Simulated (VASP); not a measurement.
# MgCdO (P-6m2) in VASP: further runs

Runs on MgCdO. Level: PBE. Tasks: single point, relaxation of cell and atoms.

Program: VASP 6.6.1. These are calculated values, not measurements. Logs are shortened: lines on timing, memory, paths and dates and some standing lists are left out, and cuts for length are marked.

### Step 1. The cell of the first run

The structure is hexagonal, space group P-6m2 (No. 187). Conventional cell: a = 3.884 Å, b = 3.884 Å, c = 4.031 Å, α = 90.00°, β = 90.00°, γ = 120.00°. Within 4.0 Å of Mg (site symmetry -6m2) lie 6 Cd at 3.02 Å and 6 O at 3.02 Å and 6 Mg at 3.88 Å. Cd (site symmetry -6m2) has 3 O at 2.24 Å within 3.0 Å. Within 3.0 Å of O (site symmetry -6m2) lie 3 Cd at 2.24 Å.

### Step 2. Single point, PBE

Input file INCAR:

```
SYSTEM = MgCdO
PREC = Accurate
ENCUT = 600
EDIFF = 1E-6
ISMEAR = 0
SIGMA = 0.1
LREAL = .FALSE.
LASPH = .TRUE.
NELM = 120
ALGO = Normal
ISIF = 2
LWAVE = .FALSE.
LCHARG = .TRUE.
GGA = PE
LELF = .TRUE.
LVHAR = .TRUE.
NBANDS = 25
GGA_COMPAT = .FALSE.
```

Input file KPOINTS:

```
regular mesh
0
G
  12 12 12
  0 0 0
```

Input file POSCAR:

```
MgCdO
1.0
    3.8839077304      0.0000000000      0.0000000000
   -1.9419538652      3.3635627605      0.0000000000
    0.0000000000      0.0000000000      4.0313534569
Mg Cd O
1 1 1
Direct
    0.0000000000      0.0000000000      0.5000000000
    0.3333333333      0.6666666667      0.0000000000
    0.6666666667      0.3333333333      0.0000000000
```

Potentials or basis: VASP PAW PBE potentials, release 64 (Mg_sv, Cd_sv_GW, O).

Started as:

```sh
cat potpaw_PBE.64/Mg_sv/POTCAR potpaw_PBE.64/Cd_sv_GW/POTCAR potpaw_PBE.64/O/POTCAR > POTCAR
mpirun -np 1 vasp_std > vasp.out
```

OUTCAR:

```text
SYSTEM = MgCdO
   PREC = Accurate
   ENCUT = 600
   EDIFF = 1E-6
   ISMEAR = 0
   LREAL = .FALSE.
   LASPH = .TRUE.
   NELM = 120
   ISIF = 2
   GGA = PE

 ion  position               nearest neighbor table
   1  0.000  0.000  0.500-
   2  0.333  0.667  0.000-   3 2.24   3 2.24   3 2.24
   3  0.667  0.333  0.000-   2 2.24   2 2.24   2 2.24

  LATTYP: Found a hexagonal cell.
 ALAT       =     3.8839077304
 C/A-ratio  =     1.0379632413

  Lattice vectors:

 A1 = (   3.8839077304,   0.0000000000,   0.0000000000)
 A2 = (  -1.9419538652,   3.3635627605,   0.0000000000)
 A3 = (   0.0000000000,   0.0000000000,   4.0313534569)

Analysis of symmetry for initial positions (statically):
=====================================================================
 Subroutine PRICEL returns:
 Original cell was already a primitive cell.

 Routine SETGRP: Setting up the symmetry group for a
 hexagonal supercell.

 Subroutine GETGRP returns: Found 12 space group operations
 (whereof 12 operations were pure point group operations)
 out of a pool of 24 trial point group operations.

The static configuration has the point symmetry D_3h.

Analysis of symmetry for dynamics (positions and initial velocities):
=====================================================================
 Subroutine PRICEL returns:
 Original cell was already a primitive cell.

 Routine SETGRP: Setting up the symmetry group for a
 hexagonal supercell.

 Subroutine GETGRP returns: Found 12 space group operations
 (whereof 12 operations were pure point group operations)
 out of a pool of 24 trial point group operations.

The dynamic configuration has the point symmetry D_3h.

 Subroutine INISYM returns: Found 12 space group operations
 (whereof 12 operations are pure point group operations),
 and found     1 'primitive' translations

----------------------------------------------------------------------------------------

                                     Primitive cell

  volume of cell :      52.6647

  direct lattice vectors                    reciprocal lattice vectors
     3.883907730  0.000000000  0.000000000     0.257472646  0.148651901  0.000000000
    -1.941953865  3.363562760  0.000000000     0.000000000  0.297303803  0.000000000
     0.000000000  0.000000000  4.031353457     0.000000000  0.000000000  0.248055649

  length of vectors
     3.883907730  3.883907730  4.031353457     0.297303803  0.297303803  0.248055649

  position of ions in fractional coordinates (direct lattice)
     0.000000000  0.000000000  0.500000000
     0.333333333  0.666666667  0.000000000
     0.666666667  0.333333333  0.000000000

  ion indices of the primitive-cell ions
   primitive index   ion index
                 1           1
                 2           2
                 3           3

----------------------------------------------------------------------------------------

 KPOINTS: regular mesh

Automatic generation of k-mesh.
 Grid dimensions read from file:
 generate k-points for:   12   12   12

 Generating k-lattice:

  Cartesian coordinates                     Fractional coordinates (reciprocal lattice)
     0.021456054  0.012387658  0.000000000     0.083333333  0.000000000  0.000000000
     0.000000000  0.024775317  0.000000000     0.000000000  0.083333333  0.000000000
     0.000000000  0.000000000  0.020671304     0.000000000  0.000000000  0.083333333

  Length of vectors
     0.024775317  0.024775317  0.020671304

  Shift w.r.t. Gamma in fractional coordinates (k-lattice)
     0.000000000  0.000000000  0.000000000

 Subroutine IBZKPT returns following result:
 ===========================================

 Found    133 irreducible k-points:

 Following reciprocal coordinates:
            Coordinates               Weight
  0.000000  0.000000  0.000000      1.000000
  0.083333  0.000000  0.000000      6.000000
  0.166667  0.000000  0.000000      6.000000
  0.250000  0.000000  0.000000      6.000000
  0.333333 -0.000000  0.000000      6.000000
  0.416667  0.000000  0.000000      6.000000
[... 16 lines left out ...]
  0.250000  0.000000  0.083333     12.000000
  0.333333 -0.000000  0.083333     12.000000
 [... further k-points ...]
   k-points           NKPTS =    133   k-points in BZ     NKDIM =    133   number of bands    NBANDS=     25
   number of dos      NEDOS =    301   number of ions     NIONS =      3
   total plane-waves  NPLWV =  32768
   dimension x,y,z NGX =    32 NGY =   32 NGZ =   32
   dimension x,y,z NGXF=    64 NGYF=   64 NGZF=   64
   ions per type =               1   1   1
   NGX,Y,Z   is equivalent  to a cutoff of  13.70, 13.70, 13.20 a.u.
   NGXF,Y,Z  is equivalent  to a cutoff of  27.39, 27.39, 26.39 a.u.
 SYSTEM =  MgCdO
   PREC   = accura    normal or accurate (medium, high low for compatibility)
   ISTART =      0    job   : 0-new  1-cont  2-samecut
   ICHARG =      2    charge: 1-file 2-atom 10-const
   ISPIN  =      1    spin polarized calculation?
   LNONCOLLINEAR =      F non collinear calculations
   LSORBIT =      F    spin-orbit coupling
   LASPH  =      T    aspherical Exc in radial PAW
   ENCUT  =  600.0 eV  44.10 Ry    6.64 a.u.   7.76  7.76  8.05*2*pi/ulx,y,z
   NELM   =    120;   NELMIN=  2; NELMDL= -5     # of ELM steps
   EDIFF  = 0.1E-05   stopping-criterion for ELM
   LREAL  =      F    real-space projection
   EDIFFG = 0.1E-04   stopping-criterion for IOM
   NSW    =      0    number of steps for IOM
   IBRION =     -1    ionic relax: 0-MD 1-quasi-New 2-CG
   NFREE  =      0    steps in history (QN), initial steepest desc. (CG)
   ISIF   =      2    stress and relaxation
   ISYM   =      2    0-nonsym 1-usesym 2-fastsym
   POTIM  = 0.5000    time-step for ionic-motion
   TEBEG  =    0.0;   TEEND  =   0.0 temperature during run
   PSTRESS=    0.0 pullay stress
   NELECT =      36.0000    total number of electrons
   NUPDOWN=      -1.0000    fix difference up-down
   EMIN   =  10.00;   EMAX   =-10.00  energy-range for DOS
   EFERMI =   0.00;   METHOD = LEGACY
   ISMEAR =     0;   SIGMA  =   0.10  broadening in eV -4-tet -1-fermi 0-gaus
   EFERMI_NEDOS =   21; number of points for ismear=-14 and -15
   IALGO  =     38    algorithm
   IMIX   =      4    mixing-type and parameters
     AMIX     =   0.40;   BMIX     =  1.00
     AMIX_MAG =   1.60;   BMIX_MAG =  1.00
  volume/ion in A,a.u.               =      17.55       118.47
  Fermi-wavevector in a.u.,A,eV,Ry     =   1.442124  2.725219 28.296325  2.079721
  Thomas-Fermi vector in A             =   2.560679
   LORBIT       =      0    0 simple, 1 ext, 2 COOP (PROOUT), +10 PAW based schemes
   GGA     = PE    functional components
   LHFCALC =     F    Hartree Fock is set to
   AEXX    =    0.0000 exact exchange contribution
   IVDW    =     0    specifies the selected vdW correction
   LEPSILON=     F    determine dielectric tensor
   LRPA    =     F    only Hartree local field effects (RPA)
 non-spin polarized calculation
 Gauss-broadening in eV      SIGMA  =   0.10
  energy-cutoff  :      600.00
  volume of cell :       52.66
 maximum number of plane-waves:      1786
 NGX is ok and might be reduce to    32
   NGX = 15   NGY = 15   NGZ = 17

 number of electron      35.9999988 magnetization

 Free energy of the ion-electron system (eV)
  ---------------------------------------------------
  ext. energy  EPLUGINS =         0.00000000
  ---------------------------------------------------
  free energy    TOTEN  =        -8.52878217 eV

  energy without entropy =       -8.52581819  energy(sigma->0) =       -8.52730018

 E-fermi :   4.2316     XC(G=0): -10.0629

 val. band max:        4.1830151290   @ k =   0.3333   0.2500   0.2500
 cond. band min:       4.2346540349   @ k =   0.1667   0.0833   0.4167
 fundamental gap:      0.0516389059
 Fermi energy:         4.2315734991

 k-point     1 :       0.0000    0.0000    0.0000
  band No.  band energies     occupation
      1     -98.5082      2.00000
      2     -72.6964      2.00000
      3     -59.6185      2.00000
      4     -59.5348      2.00000
      5     -59.5348      2.00000
      6     -39.4863      2.00000
[... 17 lines left out ...]
     24      13.5261      0.00000
     25      13.5261      0.00000

 k-point     2 :       0.0833    0.0000    0.0000
  band No.  band energies     occupation
      1     -98.5082      2.00000
      2     -72.6964      2.00000
      3     -59.6185      2.00000
      4     -59.5351      2.00000
      5     -59.5350      2.00000
      6     -39.4864      2.00000
[... 17 lines left out ...]
     24      13.5139      0.00000
     25      13.6960      0.00000

 k-point     3 :       0.1667    0.0000    0.0000
  band No.  band energies     occupation
      1     -98.5082      2.00000
      2     -72.6964      2.00000
      3     -59.6185      2.00000
      4     -59.5353      2.00000
      5     -59.5351      2.00000
      6     -39.4863      2.00000
[... 17 lines left out ...]
     24      14.1978      0.00000
     25      14.9246      0.00000

 k-point     4 :       0.2500    0.0000    0.0000
  band No.  band energies     occupation
      1     -98.5082      2.00000
      2     -72.6964      2.00000
      3     -59.6186      2.00000
      4     -59.5355      2.00000
      5     -59.5351      2.00000
      6     -39.4863      2.00000
[... 17 lines left out ...]
     24      14.0363      0.00000
     25      14.9963      0.00000

 k-point     5 :       0.3333   -0.0000    0.0000
  band No.  band energies     occupation
      1     -98.5082      2.00000
      2     -72.6964      2.00000
      3     -59.6186      2.00000
      4     -59.5359      2.00000
      5     -59.5352      2.00000
      6     -39.4863      2.00000
[... 17 lines left out ...]
     24      13.0159      0.00000
     25      15.9248      0.00000

 k-point     6 :       0.4167    0.0000    0.0000
  band No.  band energies     occupation
      1     -98.5082      2.00000
      2     -72.6964      2.00000
      3     -59.6186      2.00000
      4     -59.5362      2.00000
      5     -59.5353      2.00000
      6     -39.4863      2.00000
[... 17 lines left out ...]
     24      12.2969      0.00000
     25      15.1276      0.00000
[... 393 lines left out ...]
 k-point    21 :       0.0833    0.0000    0.0833
  band No.  band energies     occupation
      1     -98.5082      2.00000
      2     -72.6965      2.00000
      3     -59.6186      2.00000
      4     -59.5351      2.00000
      5     -59.5350      2.00000
      6     -39.4865      2.00000
[... 17 lines left out ...]
     24      13.5068      0.00000
     25      13.6013      0.00000

 k-point    22 :       0.1667    0.0000    0.0833
  band No.  band energies     occupation
      1     -98.5082      2.00000
      2     -72.6964      2.00000
      3     -59.6186      2.00000
      4     -59.5352      2.00000
      5     -59.5350      2.00000
      6     -39.4864      2.00000
[... 17 lines left out ...]
     24      14.0568      0.00000
     25      14.7017      0.00000

 k-point    23 :       0.2500    0.0000    0.0833
  band No.  band energies     occupation
      1     -98.5082      2.00000
      2     -72.6964      2.00000
      3     -59.6186      2.00000
      4     -59.5355      2.00000
      5     -59.5351      2.00000
      6     -39.4864      2.00000
[... 17 lines left out ...]
     24      13.5985      0.00000
     25      14.7206      0.00000

 k-point    24 :       0.3333   -0.0000    0.0833
  band No.  band energies     occupation
      1     -98.5082      2.00000
      2     -72.6964      2.00000
      3     -59.6186      2.00000
      4     -59.5359      2.00000
      5     -59.5352      2.00000
      6     -39.4864      2.00000
[... 17 lines left out ...]
     24      12.6171      0.00000
     25      15.3168      0.00000

 [... further k-points ...]
[... 5 lines left out ...]
  --------------------------------------------------------------------------------------
  -------------------------------------------------------------------------------------
  Total       -0.1534686     -0.1534686     -0.1774538      0.0000000      0.0000000      0.0000000
  in kB       -4.6688607     -4.6688607     -5.3985428      0.0000000      0.0000000      0.0000000
  external PRESSURE =      -4.9120880 kB  Pullay stress =       0.0000000 kB

 VOLUME and BASIS-vectors are now :
 -----------------------------------------------------------------------------
  energy-cutoff  :      600.00
  volume of cell :       52.66
      direct lattice vectors                 reciprocal lattice vectors
     3.883907730  0.000000000  0.000000000     0.257472646  0.148651901  0.000000000
    -1.941953865  3.363562760  0.000000000     0.000000000  0.297303803  0.000000000
     0.000000000  0.000000000  4.031353457     0.000000000  0.000000000  0.248055649

 POSITION                                       TOTAL-FORCE (eV/Angst)
 -----------------------------------------------------------------------------------
      0.00000      0.00000      2.01568         0.000000     -0.000000      0.000000
     -0.00000      2.24238      0.00000         0.000000     -0.000000      0.000000
      1.94195      1.12119      0.00000        -0.000000      0.000000      0.000000
 -----------------------------------------------------------------------------------
    total drift:                                0.000001     -0.000001     -0.000000

  FREE ENERGIE OF THE ION-ELECTRON SYSTEM (eV)
  ---------------------------------------------------
  free  energy   TOTEN  =        -8.5287821687 eV

  energy  without entropy=       -8.5258181929  energy(sigma->0) =       -8.52730018
```

Wall time 60 s (1 thread of Intel Xeon 6975P-C (Granite Rapids), shared host); peak memory 0.38 GiB.

Results:

```yaml
Free_energy: -8.5288 eV
Pressure: -0.5 GPa
Band_gap_on_the_k_mesh: zero (band 18 reaches 5.00 eV, above the bottom of band 19 at 3.71 eV)
```

Levels at points of the mesh, in eV from the Fermi level:
| k point | band 14 | band 15 | band 16 | band 17 | band 18 | band 19 | band 20 | band 21 | band 22 | band 23 |
| --- | --- | --- | --- | --- | --- | --- | --- | --- | --- | --- |
| (0.00, 0.00, 0.00) | -8.62 | -4.91 | -3.46 | -2.52 | -2.52 | 4.19 | 4.19 | 5.19 | 5.19 | 7.92 |
| (0.50, 0.00, 0.00) | -8.53 | -6.29 | -3.83 | -2.68 | -1.09 | 0.63 | 4.44 | 4.89 | 5.06 | 7.80 |
| (0.00, 0.00, 0.50) | -8.42 | -5.66 | -2.46 | -2.46 | -2.37 | -0.30 | 7.29 | 7.29 | 7.67 | 7.67 |
| (0.50, 0.00, 0.50) | -8.46 | -5.47 | -3.69 | -3.56 | -1.21 | 1.55 | 2.05 | 2.93 | 5.71 | 7.42 |

Caveat: the cutoff is under 1.25 times the usual one of these potentials, so pressure, stress and relaxed cells hold a basis-set (Pulay) error.

### Step 3. Relaxation of cell and atoms, PBE

This run uses another cell than the first one, of 15.26 Å³/atom, 0.869 times its volume.

Input file INCAR:

```
ALGO     = Normal         # electronic algorithm
EDIFF    = 1E-7           # SCF threshold, eV
EDIFFG   = -0.04          # ionic threshold
ENCUT    = 600            # plane-wave cutoff, eV
GGA      = PE             # functional
GGA_COMPAT= F            
IBRION   = 2              # ionic algorithm
ISIF     = 3              # what is computed and relaxed
ISMEAR   = 0              # smearing method
LASPH    = T              # aspherical terms in the spheres
LCHARG   = F              # write CHGCAR
LREAL    = F              # projectors in reciprocal space
LWAVE    = F              # write WAVECAR
NELM     = 120            # most SCF steps
NELMIN   = 4            
NSW      = 90             # ionic steps
PREC     = Accurate       # precision mode
SIGMA    = 0.1            # smearing width, eV
```

Input file KPOINTS:

```
k-points
0
Gamma
  6 6 6
```

Input file POSCAR:

```
MgCdO
1.0
    3.7791498900      0.0000000000      0.0000000000
   -1.8895749400      3.2728398100      0.0000000000
    0.0000000000      0.0000000000      3.7004855400
Mg Cd O
1 1 1
Direct
    0.0000000000      0.0000000000      0.5000000000
    0.3333333300      0.6666666700      0.0000000000
    0.6666666700      0.3333333300      0.0000000000
```

Potentials or basis: VASP PAW PBE potentials, release 64 (Mg_sv, Cd_sv_GW, O).

Started as:

```sh
cat potpaw_PBE.64/Mg_sv/POTCAR potpaw_PBE.64/Cd_sv_GW/POTCAR potpaw_PBE.64/O/POTCAR > POTCAR
mpirun -np 1 vasp_std > vasp.out
```

Run time: 2.1 min. Hardware: 1 thread of AMD EPYC 9R45 (Zen 5), shared host; peak memory 0.18 GiB.

The run converged. Its results:

```yaml
Free_energy: -8.5171 eV
Relaxed_volume: 16.77 Å³/atom
Relaxed_cell: a = 3.925 Å, b = 3.925 Å, c = 3.771 Å, α = 90.00°, β = 90.00°, γ = 120.00°
Space_group_after_relaxing_to_0.05_Å: P-6m2 (No. 187)
Energy_gained_by_relaxing: 47.9 meV/atom
Ionic_steps: 3
Pressure_after_relaxing: 0.1 GPa
Band_gap_on_the_k_mesh: zero (band 18 reaches 5.22 eV, above the bottom of band 19 at 4.28 eV)
```

Stress tensor (GPa, compression positive):
```
-0.02  0.00  0.00
 0.00 -0.02  0.00
 0.00  0.00  0.24
```

The path:
```
step  energy change (eV)  largest force (eV/Å)  pressure (GPa)  volume (Å³)
   1              0.0000                0.0000           10.13        45.77
   2             -0.1191                0.0000           -3.29        52.45
   3             -0.1436                0.0000            0.07        50.31
```

Final structure:
```
CELL_PARAMETERS angstrom
3.92494 0.00000 0.00000
-1.96247 3.39910 0.00000
0.00000 0.00000 3.77135
ATOMIC_POSITIONS crystal
Mg 0.00000 0.00000 0.50000
Cd 0.33333 0.66667 0.00000
O 0.66667 0.33333 0.00000
```

Levels at points of the mesh, in eV from the Fermi level:
| k point | band 14 | band 15 | band 16 | band 17 | band 18 | band 19 | band 20 | band 21 | band 22 |
| --- | --- | --- | --- | --- | --- | --- | --- | --- | --- |
| (0.00, 0.00, 0.00) | -8.56 | -4.95 | -3.07 | -2.53 | -2.53 | 4.81 | 4.81 | 5.16 | 5.19 |
| (0.50, 0.00, 0.00) | -8.54 | -6.35 | -3.82 | -2.44 | -1.15 | 0.82 | 5.05 | 5.26 | 5.50 |
| (0.00, 0.00, 0.50) | -8.31 | -5.53 | -2.42 | -2.42 | -2.21 | 0.05 | 7.17 | 7.17 | 7.71 |
| (0.50, 0.00, 0.50) | -8.44 | -5.26 | -3.60 | -3.52 | -1.05 | 1.61 | 2.54 | 3.01 | 5.92 |

Caveat: the cutoff is under 1.25 times the usual one of these potentials, so pressure, stress and relaxed cells hold a basis-set (Pulay) error.

The «fundamental gap» in VASP's log is the distance between the sampled levels on either side of the Fermi energy, which even a metal has on a finite mesh.

Checking the settings:

There is a fault in the input of the VASP runs behind these results. With these potentials the plane-wave cutoff is too low for an accurate stress. An incomplete basis shows most in the stress, where it acts as a false pressure (Pulay stress), and so also in a relaxed cell. The usual choice for stresses is about 1.3 times the largest ENMAX.

Each run in the table below was done again with the change shown and all else as before.

| run | change | quantity | first run | second run |
| --- | --- | --- | --- | --- |
| MgCdO, PBE, 6×6×6 mesh, Mg_sv Cd_sv_GW | ENCUT 600 → 650 | relaxed volume per atom (Å³) | 16.77 | 16.89 |
| MgCdO, PBE, 12×12×12 mesh, Mg_sv Cd_sv_GW | ENCUT 600 → 650 | pressure (GPa) | -0.49 | -0.37 |

As far as this setting goes, the second runs' values are the better ones. But at least one second run ends far from its input cell, whose plane waves it kept, so it should be relaxed again from there. The other settings and the input cells are as before, and weren't tested. What the text above works out from the first values needs another look.

All runs used VASP 6.6.1, the later ones in a build with local bug fixes that don't change this comparison. The second runs took 93 s to 94 s each on one core of an Intel Xeon, on a shared host.
